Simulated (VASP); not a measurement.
A run of VASP 6.6.1 is set up as follows.

Contents of INCAR:

```
  ALGO = Normal
  EDIFF = 1E-6
  ENCUT = 600
  GGA = PE
  GGA_COMPAT = False
  ISIF = 2
  ISMEAR = 0
  LASPH = True
  LCHARG = True
  LELF = True
  LREAL = False
  LVHAR = True
  LWAVE = False
  NBANDS = 55
  NELM = 120
  PREC = Accurate
  SIGMA = 0.1
```

File KPOINTS:

```
k-points
0
Gamma
  4 4 4
```

POSCAR

```
Mg2GeN2
1.0
   -3.1317432932      0.0000000000      0.0000000000
    0.0000000000      5.4243385001      0.0000000000
    1.5658716466     -0.9040564167     -7.6445673583
Mg Ge N
4 2 4
Direct
    0.0586157722      0.6862052574      0.1172315444
    0.5586157722      0.1862052574      0.1172315444
    0.6973171417      0.8991057139      0.3946342834
    0.1973171417      0.3991057139      0.3946342834
    0.3835203959      0.7945067986      0.7670407918
    0.8835203959      0.2945067986      0.7670407918
    0.6242222914      0.5414074305      0.2484445827
    0.1242222914      0.0414074305      0.2484445827
    0.8215267239      0.6071755746      0.6430534478
    0.3215267239      0.1071755746      0.6430534478
```

Potentials or basis: VASP PAW PBE potentials, release 64 (Mg_sv, Ge_d, N).

Launch:

```console
$ cat potpaw_PBE.64/Mg_sv/POTCAR potpaw_PBE.64/Ge_d/POTCAR potpaw_PBE.64/N/POTCAR > POTCAR
$ mpirun -np 1 vasp_std > vasp.out
```

(1) Estimate the pressure.

(2) Estimate the band gap on the k mesh.

## Answers

(1) -0.2 GPa.

(2) 0.57 eV.

Caveat: the k points lie up to 0.51 Å⁻¹ apart; the cutoff is under 1.25 times the usual one of these potentials, so pressure, stress and relaxed cells hold a basis-set (Pulay) error.

Follow-up:

A setting needs another look in the VASP run above. ENCUT = 600 eV leaves little margin over the default cutoff (ENMAX) of the Mg_sv potential. An incomplete basis shows most in the stress, where it acts as a false pressure (Pulay stress), and so also in a relaxed cell. The usual choice for stresses is about 1.3 times the largest ENMAX.

So the calculation was run again with this line in the INCAR, all else as before:

```
ENCUT = 650
```

|  | first run | second run |
| --- | --- | --- |
| pressure (GPa) | -0.15 | -0.38 |
| gap on the k mesh (eV) | 0.57 | 0.57 |

With the change the pressure falls by 0.23 GPa. As far as this setting goes, the second run's values are the better ones. The other settings and the input cell are as before, and weren't tested.

Both runs used VASP 6.6.1, the later one in a build with local bug fixes that don't change this comparison. The second took 247 s on one core of an Intel Xeon Platinum 8259CL, on a shared host.
